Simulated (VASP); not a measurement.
# BP (R3m) in VASP: notebook, part 3 of 3

VASP 6.6.1.

## 6. Dielectric tensor, r2SCAN (epitaxial 111 strain +1.0%)

INCAR reads:

```
SYSTEM = BP
ALGO = Normal
EDIFF = 1E-8
ENCUT = 520
ISIF = 2
ISMEAR = 0
LASPH = .TRUE.
LCALCEPS = .TRUE.
LCHARG = .FALSE.
LMIXTAU = .TRUE.
LREAL = .FALSE.
LWAVE = .FALSE.
METAGGA = R2SCAN
NELM = 60
PREC = Accurate
SIGMA = 0.01
```

KPOINTS reads:

```
k-points
0
G
  8 8 8
  0 0 0
```

POSCAR reads:

```
BP
1.0
   -0.0176534898      2.2733453358      2.2733453358
    2.2733453358     -0.0176534898      2.2733453358
    2.2733453358      2.2733453358     -0.0176534898
B P
1 1
Direct
   -0.0002845727     -0.0002845727     -0.0002845727
    0.2502845727      0.2502845727      0.2502845727
```

Potentials or basis: VASP PAW PBE potentials, release 64 (B, P).

Run with:

```console
$ cat potpaw_PBE.64/B/POTCAR potpaw_PBE.64/P/POTCAR > POTCAR
$ mpirun -np 1 vasp_std > vasp.out
```

OUTCAR:

```text
SYSTEM = BP
   EDIFF = 1E-8
   ENCUT = 520
   ISIF = 2
   ISMEAR = 0
   LASPH = .TRUE.
   LREAL = .FALSE.
   METAGGA = R2SCAN
   NELM = 60
   PREC = Accurate

 ion  position               nearest neighbor table
   1  1.000  1.000  1.000-   2 1.97   2 1.98   2 1.98   2 1.98
   2  0.250  0.250  0.250-   1 1.97   1 1.98   1 1.98   1 1.98

  LATTYP: Found a trigonal (rhomboedric) cell.
 ALAT       =     3.2150442730
 COS(alpha) =     0.4922197354

  Lattice vectors:

 A1 = (  -0.0176534898,   2.2733453358,   2.2733453358)
 A2 = (   2.2733453358,  -0.0176534898,   2.2733453358)
 A3 = (   2.2733453358,   2.2733453358,  -0.0176534898)

Analysis of symmetry for initial positions (statically):
=====================================================================
 Subroutine PRICEL returns:
 Original cell was already a primitive cell.

 Routine SETGRP: Setting up the symmetry group for a
 trigonal (rhombohedral) supercell.

 Subroutine GETGRP returns: Found  6 space group operations
 (whereof  6 operations were pure point group operations)
[... 457 lines left out ...]

 PIEZOELECTRIC TENSOR (including local field effects) (C/m^2)
          XX          YY          ZZ          XY          YZ          ZX
  --------------------------------------------------------------------------------
  x     0.01083     0.00595     0.00595     0.00761     0.03432     0.00761
  y     0.00595     0.01083     0.00595     0.00761     0.00761     0.03432
  z     0.00595     0.00595     0.01083     0.03432     0.00761     0.00761

 BORN EFFECTIVE CHARGES (including local field effects) (in |e|, cummulative output)
 ---------------------------------------------------------------------------------
 ion    1
    1    -0.38136    -0.00821    -0.00821
    2    -0.00821    -0.38136    -0.00821
    3    -0.00821    -0.00821    -0.38136
 ion    2
    1     0.38136     0.00821     0.00821
    2     0.00821     0.38136     0.00821
    3     0.00821     0.00821     0.38136

  FORCE on cell =-STRESS in cart. coord.  units (eV):
  Direction    XX          YY          ZZ          XY          YZ          ZX
  --------------------------------------------------------------------------------------
  -------------------------------------------------------------------------------------
  Total       -0.5118481     -0.5118481     -0.5118481      0.2193011      0.2193011      0.2193011
  in kB      -34.4981684    -34.4981684    -34.4981684     14.7807287     14.7807287     14.7807287
  external PRESSURE =     -34.4981684 kB  Pullay stress =       0.0000000 kB

 VOLUME and BASIS-vectors are now :
 -----------------------------------------------------------------------------
  energy-cutoff  :      520.00
  volume of cell :       23.77
      direct lattice vectors                 reciprocal lattice vectors
    -0.017653490  2.273345336  2.273345336    -0.217394733  0.219096107  0.219096107
     2.273345336 -0.017653490  2.273345336     0.219096107 -0.217394733  0.219096107
     2.273345336  2.273345336 -0.017653490     0.219096107  0.219096107 -0.217394733

 POSITION                                       TOTAL-FORCE (eV/Angst)
 -----------------------------------------------------------------------------------
      4.52775      4.52775      4.52775         0.000812      0.000812      0.000812
      1.13355      1.13355      1.13355        -0.000812     -0.000812     -0.000812
 -----------------------------------------------------------------------------------
    total drift:                                0.000009      0.000009      0.000009

  FREE ENERGIE OF THE ION-ELECTRON SYSTEM (eV)
  ---------------------------------------------------
  free  energy   TOTEN  =       -17.3019364381 eV

  energy  without entropy=      -17.3019364381  energy(sigma->0) =      -17.30193644
```

OSZICAR:

```text
N       E                     dE             d eps       ncg     rms          rms(c)
DAV:   1     0.542578535561E+01    0.54258E+01   -0.42204E+03  1048   0.928E+02
DAV:   2    -0.188848546222E+02   -0.24311E+02   -0.23097E+02  1672   0.115E+02
DAV:   3    -0.191413383980E+02   -0.25648E+00   -0.25648E+00  1232   0.155E+01
[... 13 lines left out ...]
DMP:  11    -0.173019363606E+02   -0.62959E-07   -0.46041E-07  1200   0.629E-07   0.101E-06
DMP:  12    -0.173019363962E+02   -0.35592E-07   -0.28241E-07  1200   0.383E-07   0.622E-07
DMP:  13    -0.173019364185E+02   -0.22327E-07   -0.16456E-07  1200   0.201E-07   0.404E-07
DMP:  14    -0.173019364314E+02   -0.12833E-07   -0.87169E-08  1200   0.999E-08   0.227E-07
DMP:  15    -0.173019364381E+02   -0.67539E-08   -0.46811E-08  1200   0.547E-08   0.120E-07
   1 F= -.17301936E+02 E0= -.17301936E+02  d E =-.393693E-12
```

stdout:

```text
POSCAR found type information on POSCAR B P
 POSCAR found :  2 types and       2 ions
 scaLAPACK will be used
 -----------------------------------------------------------------------------
[... 111 lines left out ...]
 p_tot=(  0.566E+01  0.567E+01  0.566E+01 )
dp_tot=( -0.518E-04  0.101E-01 -0.518E-04 )  diag[e(oo)]=(    ---    8.67480    ---   )
 p_tot=(  0.566E+01  0.567E+01  0.566E+01 )
dp_tot=( -0.521E-04  0.101E-01 -0.522E-04 )  diag[e(oo)]=(    ---    8.68187    ---   )
 p_tot=(  0.566E+01  0.567E+01  0.566E+01 )
dp_tot=( -0.524E-04  0.101E-01 -0.524E-04 )  diag[e(oo)]=(    ---    8.67188    ---   )
 p_tot=(  0.566E+01  0.567E+01  0.566E+01 )
dp_tot=( -0.527E-04  0.101E-01 -0.527E-04 )  diag[ [...]
```

Run time: 19 min. Hardware: 1 thread of Oxide Virtual Turin-like, shared host; peak memory 0.21 GiB.

What came out:

```yaml
Band_gap_on_the_k_mesh: 1.43 eV (least direct gap 3.49 eV)
Electronic_dielectric_tensor_diagonal: 8.65
Born_charges_mean_of_the_diagonal: B -0.38; P +0.38 e
```

Electronic dielectric tensor:
```
 8.65 -0.04 -0.04
-0.04  8.65 -0.04
-0.04 -0.04  8.65
```

Born effective charge tensors (e):
atom 1, B
```
-0.38 -0.01 -0.01
-0.01 -0.38 -0.01
-0.01 -0.01 -0.38
```
atom 2, P
```
0.38 0.01 0.01
0.01 0.38 0.01
0.01 0.01 0.38
```

Dipole moments of the cell (e·Å, modulo the quantum; the electronic one includes what the last applied field induces): ionic 5.664, 5.664, 5.664; electronic 0.000, 0.000, 0.010

Caveat: the cell differs from its parent crystal (epitaxial 111 strain +1.0%); the PAW data sets were made with another functional, which shifts forces and pressure a little.

## 7. Overview

| cell | gap on the mesh (eV) |
| --- | --- |
| a = 3.182 Å, angles 57.9°, 2 atoms, epitaxial 111 strain -4.0% | 0.98 |
| a = 3.188 Å, angles 58.4°, 2 atoms, epitaxial 111 strain -3.0% | 1.16 |
| a = 3.195 Å, angles 58.9°, 2 atoms, epitaxial 111 strain -2.0% | 1.31 |
| a = 3.201 Å, angles 59.5°, 2 atoms, epitaxial 111 strain -1.0% | 1.41 |
| a = 3.215 Å, angles 60.5°, 2 atoms, epitaxial 111 strain +1.0% | 1.43 |

Alike in all rows: task dielectric tensor; level r2SCAN; potentials or basis VASP PAW PBE potentials, release 64 (B, P); no spin polarisation; k mesh 8 × 8 × 8; cutoff (eV) 520; smearing gaussian 0.01 eV.

Caveats: the PAW data sets were made with another functional, which shifts forces and pressure a little.

Total energies depend on the potentials used, so only differences within one code and one set of settings carry meaning.

Refining the calculation:

There is a warning in the output of some of the VASP runs behind these results:

```
One or more components of EFIELD_PEAD are too large for comfort. In
all probability, you are too near to the onset of Zener tunneling.
Possible SOLUTIONS:
) Choose a smaller electric field.
) Use a less dense grid of k-points.
```

The finite field is too strong for this gap and k mesh. Near the onset of Zener tunnelling the polarised state is no longer stable, and the response needn't be linear. A weaker field also needs a tight EDIFF, as the signal shrinks with it.

Each run in the table below was done again with the change shown and all else as before. The warning no longer appears. No other runs are compared here.

| run | change | quantity | first run | second run |
| --- | --- | --- | --- | --- |
| BP, r2SCAN, 8×8×8 mesh, input cell of 11.04 Å³ per atom; its input isn't in this part, but step 7 uses its results | EFIELD_PEAD default → 0.002 0.002 0.002 | electronic dielectric constant, mean of the diagonal | 8.65 | 8.56 |
| step 6: BP, r2SCAN, 8×8×8 mesh, input cell of 11.89 Å³ per atom | EFIELD_PEAD default → 0.002 0.002 0.002 | electronic dielectric constant, mean of the diagonal | 8.65 | 8.63 |

The weaker fields' signals are nearer the noise of the electronic convergence, so the differences are a guide to the uncertainty rather than corrections.

All runs used VASP 6.6.1, the later ones in a build with local bug fixes. The second runs took 6.5 min to 7.4 min each on one core of an Intel Xeon, on a shared host.
